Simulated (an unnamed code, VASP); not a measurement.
# W2N in two plane-wave programs, part 2 of 2

Aim: how closely do two programs agree when they are given the same cell, functional and k mesh? The cell is taken from a series of runs on this material, whose earlier steps may have relaxed, scaled, displaced or heated it; both programs get it as it stands.

VASP 6.6.1 and the unnamed code.

So far: The structure; the unnamed code: zone-centre phonons, PBE.

**3. VASP: zone-centre phonons, PBE**

Level of this step: PBE, no spin polarisation; plane waves and PAW (N, W) (VASP).

The same cell, functional, mesh and smearing now go to VASP, with its own data sets.

Lines of VASP's logs that name or quote its potential files are left out.

INCAR

```
SYSTEM = W2N
PREC = Accurate
ENCUT = 600
EDIFF = 1E-08
NELM = 120
ISMEAR = 1
SIGMA = 0.2
LREAL = .FALSE.
ALGO = Normal
GGA = PE
NBANDS = 14
LASPH = .TRUE.
LORBIT = 11
LWAVE = .FALSE.
LCHARG = .FALSE.
ISIF = 2
LDIPOL = .TRUE.
IDIPOL = 3
DIPOL = 0.5 0.5 0.338
LVHAR = .TRUE.
IBRION = 8
GGA_COMPAT = .FALSE.
NELMDL = -8
KPAR = 2
```

POSCAR

```
W2N
1.0
    2.7796736243      0.0000000000      0.0000000000
   -1.3898368121      2.5035586917      0.0000000000
    0.0000000000      0.0000000000     29.6237063742
N W
1 2
Direct
    0.0000000000      0.0000000000      0.3375674831
    0.3256368641      0.6512737281      0.3849607716
    0.6743631359      0.3487262719      0.2901741946
```

KPOINTS

```
Automatic mesh
0
Gamma
18 18 1
0 0 0
```

Potentials, in the order of the species: N and W (PBE family, release 64).

The run is started by

```sh
> mpirun -np 2 vasp_std
```

Numbers of over 12 decimals in the logs are rounded to 6 here.

Log:

```text
[banner, memory and clock lines left out]
running    2 mpi-ranks, on    1 nodes
 distrk:  each k-point on    1 cores,    2 groups
 distr:  one band on    1 cores,    1 groups

 POSCAR found type information on POSCAR N W
 POSCAR found :  2 types and       3 ions
 LDA part: xc-table for (Slater+PW92), standard interpolation
 POSCAR, INCAR and KPOINTS ok, starting setup
 FFT: planning ... GRIDC
 FFT: planning ... GRID_SOFT
 FFT: planning ... GRID
 WAVECAR not read
 entering main loop
       N       E                     dE             d eps       ncg     rms          rms(c)
DAV:   1     0.126264397620E+03    0.12626E+03   -0.58512E+03  2548   0.949E+02
DAV:   2    -0.172725884616E+02   -0.14354E+03   -0.13585E+03  4446   0.195E+02
DAV:   3    -0.344862610861E+02   -0.17214E+02   -0.16787E+02  3584   0.826E+01
[... 4 lines left out ...]
DAV:   8    -0.351318662177E+02   -0.24586E-06   -0.24586E-06  3868   0.507E-03    0.322E+01
DAV:   9    -0.318961118398E+02    0.32358E+01   -0.15551E+01  3732   0.282E+01    0.125E+01
DAV:  10    -0.315257598193E+02    0.37035E+00   -0.25469E+00  3420   0.128E+01    0.727E+00
DAV:  11    -0.314308149852E+02    0.94945E-01   -0.48962E-01  3586   0.570E+00    0.104E+00
DAV:  12    -0.314213061456E+02    0.95088E-02   -0.47304E-02  3158   0.163E+00    0.623E-01
DAV:  13    -0.314206325047E+02    0.67364E-03   -0.43232E-03  3540   0.482E-01    0.784E-02
DAV:  14    -0.314205250966E+02    0.10741E-03   -0.27653E-04  3256   0.138E-01    0.323E-02
[...]
DAV:  22    -0.314206103332E+02   -0.56275E-05   -0.26483E-07  2896   0.139E-03    0.221E-04
DAV:  23    -0.314206126313E+02   -0.22982E-05   -0.43982E-08  2544   0.672E-04    0.108E-04
DAV:  24    -0.314206142221E+02   -0.15908E-05   -0.45631E-08  2590   0.580E-04    0.642E-05
DAV:  25    -0.314206146605E+02   -0.43847E-06   -0.76672E-09  2270   0.283E-04    0.149E-04
DAV:  26    -0.314206148473E+02   -0.18672E-06   -0.27310E-09  2068   0.193E-04    0.808E-05
DAV:  27    -0.314206148793E+02   -0.32024E-07   -0.40292E-10  1592   0.743E-05    0.221E-05
DAV:  28    -0.314206149016E+02   -0.22313E-07   -0.27336E-10  1580   0.514E-05    0.539E-06
DAV:  29    -0.314206149070E+02   -0.53678E-08   -0.49241E-11  1418   0.270E-05
   1 F= -.31420615E+02 E0= -.31421181E+02  d E =0.169683E-02
 Linear response reoptimize wavefunctions to high precision
DAV:   1    -0.314206149095E+02   -0.24793E-08   -0.30212E-12  2024   0.181E-05
DAV:   2    -0.314206149095E+02   -0.11823E-10    0.24853E-11  1418   0.679E-06
 Linear response DOF=           6
 Linear response progress:
  Degree of freedom:   1/  6
       N       E                     dE             d eps       ncg     rms          rms(c)
RMM:   1    -0.223791299528E+00   -0.22379E+00    0.20787E-01  5763   0.318E+00
RMM:   2    -0.225738468292E+00   -0.19472E-02   -0.99367E-03  4118   0.684E-01    0.255E-01
RMM:   3    -0.226941482065E+00   -0.12030E-02   -0.13775E-03  4271   0.209E-01    0.139E-01
RMM:   4    -0.228631117487E+00   -0.16896E-02   -0.55524E-04  3888   0.152E-01    0.263E-02
RMM:   5    -0.228594917521E+00    0.36200E-04   -0.40166E-05  4613   0.407E-02    0.471E-03
RMM:   6    -0.228543945774E+00    0.50972E-04   -0.27906E-06  4569   0.888E-03    0.990E-04
RMM:   7    -0.228531641818E+00    0.12304E-04    0.12049E-08  4715   0.186E-03    0.425E-04
RMM:   8    -0.228531278965E+00    0.36285E-06   -0.60646E-07  4830   0.542E-04    0.999E-05
RMM:   9    -0.228531448325E+00   -0.16936E-06    0.96089E-08  4892   0.191E-04    0.326E-05
RMM:  10    -0.228531299983E+00    0.14834E-06    0.70835E-08  4942   0.941E-05    0.112E-05
RMM:  11    -0.228531279299E+00    0.20684E-07    0.71285E-09  4801   0.662E-05    0.446E-06
RMM:  12    -0.228531338791E+00   -0.59492E-07    0.36007E-08  4720   0.565E-05    0.791E-07
RMM:  13    -0.228531338409E+00    0.38245E-09    0.24199E-08  4660   0.499E-05    0.471E-07
 first order change of Fermi-energy   0.28817E-02
 force on displaced ion       1 direction 1 :  -2.644   0.000   0.000
 Linear response progress:
  Degree of freedom:   2/  6
       N       E                     dE             d eps       ncg     rms          rms(c)
RMM:   1    -0.225295968902E+00   -0.22530E+00    0.21530E-01  5864   0.321E+00
RMM:   2    -0.226350212856E+00   -0.10542E-02   -0.10228E-02  4109   0.714E-01    0.268E-01
RMM:   3    -0.227506621883E+00   -0.11564E-02   -0.14961E-03  4285   0.218E-01    0.147E-01
RMM:   4    -0.229376421197E+00   -0.18698E-02   -0.75699E-04  4050   0.169E-01    0.817E-02
RMM:   5    -0.229151238551E+00    0.22518E-03   -0.17474E-04  4306   0.730E-02    0.288E-02
RMM:   6    -0.229037644246E+00    0.11359E-03   -0.17541E-05  4096   0.265E-02    0.287E-03
RMM:   7    -0.228990569327E+00    0.47075E-04   -0.21652E-06  4713   0.672E-03    0.884E-04
RMM:   8    -0.228988305984E+00    0.22633E-05   -0.36566E-07  4678   0.165E-03    0.390E-04
RMM:   9    -0.228987760780E+00    0.54520E-06   -0.14517E-07  4977   0.493E-04    0.162E-04
RMM:  10    -0.228988223472E+00   -0.46269E-06   -0.23874E-08  4683   0.260E-04    0.436E-05
[...]
RMM:  11    -0.268301943389E+00   -0.80052E-05   -0.17984E-06  4709   0.219E-03    0.299E-04
RMM:  12    -0.268301665026E+00    0.27836E-06   -0.65361E-08  4723   0.135E-03    0.216E-04
RMM:  13    -0.268299176431E+00    0.24886E-05   -0.22616E-07  4735   0.100E-03    0.126E-04
[... 8 lines left out ...]
RMM:  22    -0.268295412338E+00   -0.84088E-07    0.36506E-08  4281   0.551E-05    0.742E-07
RMM:  23    -0.268295434970E+00   -0.22632E-07    0.36990E-08  4252   0.522E-05    0.450E-07
RMM:  24    -0.268295438309E+00   -0.33390E-08    0.35847E-08  2841   0.510E-05    0.138E-07
 first order change of Fermi-energy  -0.40525E-02
 force on displaced ion       1 direction 3 :  -0.000  -0.135 -15.470
 Linear response progress:
  Degree of freedom:   4/  6
       N       E                     dE             d eps       ncg     rms          rms(c)
RMM:   1    -0.110353315830E+00   -0.11035E+00   -0.10023E-01  7709   0.202E+00
RMM:   2    -0.107559430908E+00    0.27939E-02   -0.44671E-03  7073   0.431E-01    0.201E-01
RMM:   3    -0.106473322841E+00    0.10861E-02   -0.68089E-04  7515   0.137E-01    0.118E-01
RMM:   4    -0.105880300379E+00    0.59302E-03   -0.67497E-04  7441   0.156E-01    0.279E-02
RMM:   5    -0.105891053644E+00   -0.10753E-04   -0.67180E-05  8286   0.344E-02    0.252E-02
RMM:   6    -0.105877212813E+00    0.13841E-04   -0.13063E-05  7798   0.173E-02    0.214E-03
RMM:   7    -0.105878392087E+00   -0.11793E-05   -0.14977E-06  8674   0.414E-03    0.834E-04
RMM:   8    -0.105877503252E+00    0.88883E-06   -0.15730E-08  8717   0.111E-03    0.343E-04
RMM:   9    -0.105877045789E+00    0.45746E-06   -0.19101E-07  8693   0.448E-04    0.668E-05
RMM:  10    -0.105876879874E+00    0.16592E-06   -0.25582E-08  8858   0.183E-04    0.273E-05
RMM:  11    -0.105876876137E+00    0.37364E-08    0.50960E-09  8819   0.864E-05    0.102E-05
 first order change of Fermi-energy  -0.21182E-02
 force on displaced ion       2 direction 1 :  -3.551   0.007  -0.054
 Linear response progress:
  Degree of freedom:   5/  6
       N       E                     dE             d eps       ncg     rms          rms(c)
RMM:   1    -0.109938771164E+00   -0.10994E+00   -0.98251E-02  4346   0.201E+00
RMM:   2    -0.107342781898E+00    0.25960E-02   -0.45410E-03  3917   0.435E-01    0.202E-01
RMM:   3    -0.106391065571E+00    0.95172E-03   -0.66772E-04  4237   0.131E-01    0.120E-01
RMM:   4    -0.105840109502E+00    0.55096E-03   -0.58873E-04  4132   0.146E-01    0.202E-02
RMM:   5    -0.105880643374E+00   -0.40534E-04   -0.61625E-05  4596   0.329E-02    0.299E-02
RMM:   6    -0.105855360030E+00    0.25283E-04   -0.20887E-05  4319   0.213E-02    0.282E-03
RMM:   7    -0.105857987491E+00   -0.26275E-05   -0.18019E-06  4654   0.518E-03    0.918E-04
RMM:   8    -0.105857165980E+00    0.82151E-06   -0.12941E-07  4797   0.128E-03    0.450E-04
RMM:   9    -0.105856632024E+00    0.53396E-06   -0.97208E-08  4696   0.544E-04    0.101E-04
RMM:  10    -0.105856477790E+00    0.15423E-06   -0.73275E-08  5015   0.185E-04    0.440E-05
RMM:  11    -0.105856385078E+00    0.92712E-07    0.10432E-08  4748   0.982E-05    0.151E-05
RMM:  12    -0.105856402767E+00   -0.17690E-07    0.97135E-09  4967   0.512E-05    0.861E-06
RMM:  13    -0.105856412609E+00   -0.98417E-08   -0.24419E-09  4550   0.497E-05    0.459E-06
 first order change of Fermi-energy   0.11160E+00
 force on displaced ion       2 direction 2 :  -0.000  -3.350   0.391
 Linear response progress:
  Degree of freedom:   6/  6
       N       E                     dE             d eps       ncg     rms          rms(c)
RMM:   1    -0.183041148125E+00   -0.18304E+00   -0.14775E-02  6706   0.280E+00
RMM:   2    -0.176530894729E+00    0.65103E-02   -0.15410E-02  4079   0.101E+00    0.832E-01
RMM:   3    -0.419180875805E+00   -0.24265E+00   -0.26877E-01  5704   0.205E+00    0.244E+00
[... 8 lines left out ...]
RMM:  12    -0.148068852309E+00   -0.12425E-04   -0.68764E-07  4583   0.190E-03    0.261E-04
RMM:  13    -0.148067761168E+00    0.10911E-05   -0.24565E-07  4740   0.117E-03    0.149E-04
RMM:  14    -0.148064914346E+00    0.28468E-05   -0.41157E-07  4706   0.919E-04    0.766E-05
[...]
RMM:  18    -0.148061951449E+00    0.12556E-06    0.31491E-08  4546   0.962E-05    0.847E-06
RMM:  19    -0.148062003851E+00   -0.52402E-07    0.15933E-08  4726   0.594E-05    0.612E-06
RMM:  20    -0.148062135547E+00   -0.13170E-06   -0.10896E-08  4630   0.434E-05    0.606E-06
RMM:  21    -0.148062355959E+00   -0.22041E-06   -0.14338E-10  4269   0.382E-05    0.380E-06
RMM:  22    -0.148062538258E+00   -0.18230E-06   -0.84116E-09  4231   0.346E-05    0.161E-06
RMM:  23    -0.148062601315E+00   -0.63057E-07   -0.46426E-11  4367   0.304E-05    0.360E-07
RMM:  24    -0.148062620508E+00   -0.19193E-07   -0.36925E-09  3759   0.280E-05    0.196E-07
RMM:  25    -0.148062614522E+00    0.59859E-08   -0.30049E-09  2735   0.274E-05    0.120E-07
 first order change of Fermi-energy  -0.63209E+00
 force on displaced ion       2 direction 3 :   0.000   0.425 -13.074
 Linear response finished
```

From OUTCAR (step 3):

```text
ion  position               nearest neighbor table
   1  0.000  0.000  0.338-   2 2.15   3 2.15   2 2.16   3 2.16   2 2.16   3 2.16
   2  0.326  0.651  0.385-   1 2.15   1 2.16   1 2.16   3 3.22   3 3.22   3 3.31
   3  0.674  0.349  0.290-   1 2.15   1 2.16   1 2.16   2 3.22   2 3.22   2 3.31

  LATTYP: Found a base centered orthorhombic cell.
 ALAT       =     2.7796736243
 B/A-ratio  =     1.8013328398
 C/A-ratio  =    10.6572606637

 Subroutine GETGRP returns: Found  4 space group operations
 (whereof  2 operations were pure point group operations)

The static configuration has the point symmetry C_1h.
 The point group associated with its full space group is C_2h.

 Found     91 irreducible k-points:

   k-points           NKPTS =     91   k-points in BZ     NKDIM =     91   number of bands    NBANDS=     14

   dimension x,y,z NGX =    24 NGY =   24 NGZ =  240
   dimension x,y,z NGXF=    48 NGYF=   48 NGZF=  480

   ENCUT  =  600.0 eV  44.10 Ry    6.64 a.u.   5.55  5.72 59.17*2*pi/ulx,y,z

   NELECT =      17.0000    total number of electrons

 k-points in reciprocal lattice and weights: Automatic mesh
   0.00000000  0.00000000  0.00000000       0.003
   0.05555556  0.00000000  0.00000000       0.012
   0.11111111  0.00000000  0.00000000       0.012
   0.16666667  0.00000000  0.00000000       0.012
   0.22222222  0.00000000  0.00000000       0.012
   0.27777778  0.00000000  0.00000000       0.012
   0.33333333  0.00000000  0.00000000       0.012
   0.38888889 -0.00000000  0.00000000       0.012
   0.44444444  0.00000000  0.00000000       0.012
[...]
0.11111111  0.44444444  0.00000000       0.006
   0.00000000  0.50000000  0.00000000       0.003

 dipolmoment           0.000000      0.000000      0.000000 electrons x Angstroem

 average (electrostatic) potential at core
       1 -73.5730       2 -49.1631       3 -49.1631

  Total       -2.0229919     -3.1860956     -0.1223148     -0.0000000      0.0045627      0.0000000
  in kB      -15.7222159    -24.7615834     -0.9506018     -0.0000000      0.0354599      0.0000000
  external PRESSURE =     -13.8114670 kB  Pullay stress =       0.0000000 kB

  energy-cutoff  :      600.00
  volume of cell :      206.15
      direct lattice vectors                 reciprocal lattice vectors
     2.779673624  0.000000000  0.000000000     0.359754466  0.199715709  0.000000000
    -1.389836812  2.503558692  0.000000000     0.000000000  0.399431419  0.000000000
     0.000000000  0.000000000 29.623706374     0.000000000  0.000000000  0.033756748

 POSITION                                       TOTAL-FORCE (eV/Angst)
 -----------------------------------------------------------------------------------
      0.00000      0.00000     10.00000         0.000000      0.000000      0.000000
      0.00000      1.63050     11.40396         0.000000      0.001585     -0.030972
      1.38984      0.87306      8.59604        -0.000000     -0.001585      0.030972
 -----------------------------------------------------------------------------------
    total drift:                                0.000000     -0.000000      0.000000

 Eigenvectors and eigenvalues of the dynamical matrix
 ----------------------------------------------------

   1 f  =   16.984289 THz   106.715433 2PiTHz  566.534891 cm-1    70.241343 meV
             X         Y         Z           dx          dy          dz
      0.000000  0.000000 10.000000     0.000000    0.009831    0.967652
      0.000000  1.630502 11.403965    -0.000000   -0.001686   -0.178253
      1.389837  0.873057  8.596035    -0.000000   -0.001686   -0.178253

   2 f  =    9.816248 THz    61.677308 2PiTHz  327.434802 cm-1    40.596723 meV
             X         Y         Z           dx          dy          dz
      0.000000  0.000000 10.000000     0.000000    0.981442   -0.008901
      0.000000  1.630502 11.403965    -0.000000   -0.135382    0.004185
      1.389837  0.873057  8.596035    -0.000000   -0.135382    0.004185

   3 f  =    6.921522 THz    43.489207 2PiTHz  230.877133 cm-1    28.625103 meV
             X         Y         Z           dx          dy          dz
      0.000000  0.000000 10.000000    -0.981503    0.000000   -0.000000
      0.000000  1.630502 11.403965     0.135375   -0.000000    0.000000
      1.389837  0.873057  8.596035     0.135375   -0.000000    0.000000

   4 f  =    4.192817 THz    26.344245 2PiTHz  139.857316 cm-1    17.340089 meV
             X         Y         Z           dx          dy          dz
      0.000000  0.000000 10.000000    -0.000000    0.000000   -0.000000
      0.000000  1.630502 11.403965    -0.000000   -0.065789    0.704040
      1.389837  0.873057  8.596035     0.000000    0.065789   -0.704040

   5 f  =    2.771984 THz    17.416892 2PiTHz   92.463449 cm-1    11.464001 meV
             X         Y         Z           dx          dy          dz
      0.000000  0.000000 10.000000    -0.000000   -0.000000    0.000000
      0.000000  1.630502 11.403965     0.707107    0.000000    0.000000
      1.389837  0.873057  8.596035    -0.707107   -0.000000   -0.000000

   6 f  =    2.294887 THz    14.419203 2PiTHz   76.549207 cm-1     9.490888 meV
             X         Y         Z           dx          dy          dz
      0.000000  0.000000 10.000000     0.000000   -0.000000   -0.000000
      0.000000  1.630502 11.403965     0.000000   -0.704040   -0.065789
      1.389837  0.873057  8.596035    -0.000000    0.704040    0.065789

   7 f/i=    0.000216 THz     0.001358 2PiTHz    0.007209 cm-1     0.000894 meV
             X         Y         Z           dx          dy          dz
      0.000000  0.000000 10.000000    -0.000000   -0.191495    0.001414
      0.000000  1.630502 11.403965    -0.000000   -0.694001    0.005124
      1.389837  0.873057  8.596035    -0.000000   -0.694001    0.005124

   8 f/i=    0.000516 THz     0.003241 2PiTHz    0.017203 cm-1     0.002133 meV
             X         Y         Z           dx          dy          dz
      0.000000  0.000000 10.000000     0.191449   -0.000000    0.000000
      0.000000  1.630502 11.403965     0.694027   -0.000000    0.000000
      1.389837  0.873057  8.596035     0.694027   -0.000000    0.000000

   9 f/i=    1.057485 THz     6.644376 2PiTHz   35.273911 cm-1     4.373406 meV
             X         Y         Z           dx          dy          dz
      0.000000  0.000000 10.000000     0.000000   -0.002008    0.252130
      0.000000  1.630502 11.403965     0.000000    0.005586    0.684238
      1.389837  0.873057  8.596035     0.000000    0.005586    0.684238

 ELASTIC MODULI CONTR FROM IONIC RELAXATION (kBar)
 Direction    XX          YY          ZZ          XY          YZ          ZX
 --------------------------------------------------------------------------------
 XX        -296.8627   -277.7659   -326.9077     -0.0000     42.8606      0.0000
 YY        -277.7659   -579.7933   -426.6256     -0.0000    -15.8519     -0.0000
 ZZ        -326.9077   -426.6256   -405.5708     -0.0000     26.0777      0.0000
 XY          -0.0000     -0.0000     -0.0000     -2.3649     -0.0000     16.1361
 YZ          42.8606    -15.8519     26.0777     -0.0000    -15.9757     -0.0000
 ZX           0.0000     -0.0000      0.0000     16.1361     -0.0000   -110.0991
 --------------------------------------------------------------------------------

 vacuum level on the upper side and lower side of the slab         2.552         2.552
```

This run has no spin polarisation, so a moment on W, if there is one, isn't seen. Its electron count is odd, so without a moment it is a metal by construction. Energies printed during the response cycles are not total energies of the cell. The data set W keeps the semicore shell frozen, which is cheaper and a little less accurate.

**4. Differences**

Known differences besides the potentials themselves: the unnamed code cuts the interaction across the vacuum, VASP repeats the sheet with a dipole correction (LDIPOL); the data sets hold 33 valence electrons in the unnamed code (on its PAW soft_1 files) and 17 in VASP; the cutoff is 420 eV in the unnamed code and 600 eV in VASP. Total energies have different zeros and are not compared.

Compared:

```tsv
quantity	unnamed code	VASP	difference
frequency 1 of the sorted lists (cm⁻¹)	0.0	-35.3	+35.3
```

That frequency is where the two lists differ most. Here are all the zone-centre modes by rising frequency (cm⁻¹; imaginary ones negative). Three are rigid translations and should lie at zero:

```tsv
program	modes
unnamed code	0.0, 0.0, 0.0, 74.4, 90.5, 137.9, 213.7, 313.3, 596.7
VASP	-35.3, 0.0, 0.0, 76.5, 92.5, 139.9, 230.9, 327.4, 566.5
```

Not compared: the zone-centre modes one by one (VASP has an acoustic mode far from zero). Where the cell holds vacuum, a pressure given here is an average over it and none of the material.

**5. Summary of results**

| Property | Result |
| --- | --- |
| difference in frequency 1 of the sorted lists (zone-centre phonons, PBE) | 35 cm⁻¹ |

The difference in frequency 1 of the sorted lists is 35 cm⁻¹ (zone-centre phonons, PBE). The data sets hold unlike numbers of valence electrons (33 in the unnamed code and 17 in VASP), so part of the differences may come from the potentials. What causes the difference of the zone-centre phonons, PBE pair stays open here. Such differences can come from data sets, numerical settings and the points named under the comparisons, not from the functional's error against experiment.

**Going back: the dipole correction in a response run**

The input of VASP's phonon run in step 3 combines linear response (IBRION = 8) with the dipole correction (LDIPOL). VASP doesn't warn of that, but in this version the combination can spoil the modes that move atoms along the normal. The modes show it: a free slab can be moved in any direction at no cost, so three of them must be zero, yet only two lie within 10 cm⁻¹ of zero.

The rerun leaves the dipole correction out. Changes to INCAR:

```diff
-LDIPOL = .TRUE.
-IDIPOL = 3
-DIPOL = 0.5 0.5 0.338
-LVHAR = .TRUE.
-KPAR = 2
+KPAR = 16
```

KPAR shares the k points among the ranks. Before and after:

| run | LDIPOL |
| --- | --- |
| first run | on |
| rerun | off |
| finite displacements | on |

The modes in cm⁻¹, with imaginary ones negative and each column sorted, so that a row need not be the same vibration throughout:

| no. | first run | rerun | finite displacements | unnamed code, unchanged |
| --- | --- | --- | --- | --- |
| 1 | -35.3 | -0.4 | -0.2 | 0.0 |
| 2 | 0.0 | -0.2 | -0.1 | 0.0 |
| 3 | 0.0 | 0.0 | 0.0 | 0.0 |
| 4 | 76.5 | 76.5 | 76.5 | 74.4 |
| 5 | 92.5 | 92.5 | 92.3 | 90.5 |
| 6 | 139.9 | 139.5 | 139.3 | 137.9 |
| 7 | 230.9 | 230.9 | 228.7 | 213.7 |
| 8 | 327.4 | 327.5 | 324.5 | 313.3 |
| 9 | 566.5 | 611.3 | 610.8 | 596.7 |

Finite displacements (IBRION = 6) are an independent check, and do work with the dipole correction. Row by row, the rerun and that check differ by at most 3.0 cm⁻¹. The first run was on 2 MPI ranks of AMD EPYC 7R43 (Zen 3), shared host. The new runs used another build of VASP 6.6.1, on 16 MPI ranks of AMD EPYC (Zen 4) in a virtual machine, shared host.

Row by row, the first run and the rerun differ most at no. 1 (-35.3 against -0.4 cm⁻¹) and no. 9 (566.5 against 611.3 cm⁻¹). Row by row, the rerun and the unnamed code differ most at no. 7 (230.9 against 213.7 cm⁻¹), no. 8 (327.5 against 313.3 cm⁻¹) and no. 9 (611.3 against 596.7 cm⁻¹). The new values replace the first ones. The other numbers above are still those of the first settings.

[Lines on the potential files, build, host, timing and source positions are cut from VASP's logs without a mark.]

[Logs are printed without paths, hosts, clocks, repeated set-up lines and the standing remarks that a program may print on its own settings, such as how far it seeks lower states.]

[Hosts, paths, dates, database ids (printed as entryN), source tags and the programs' standing remarks are cut or masked in the printed files.]

[VASP runs that did not converge can be left out without a line of their own.]
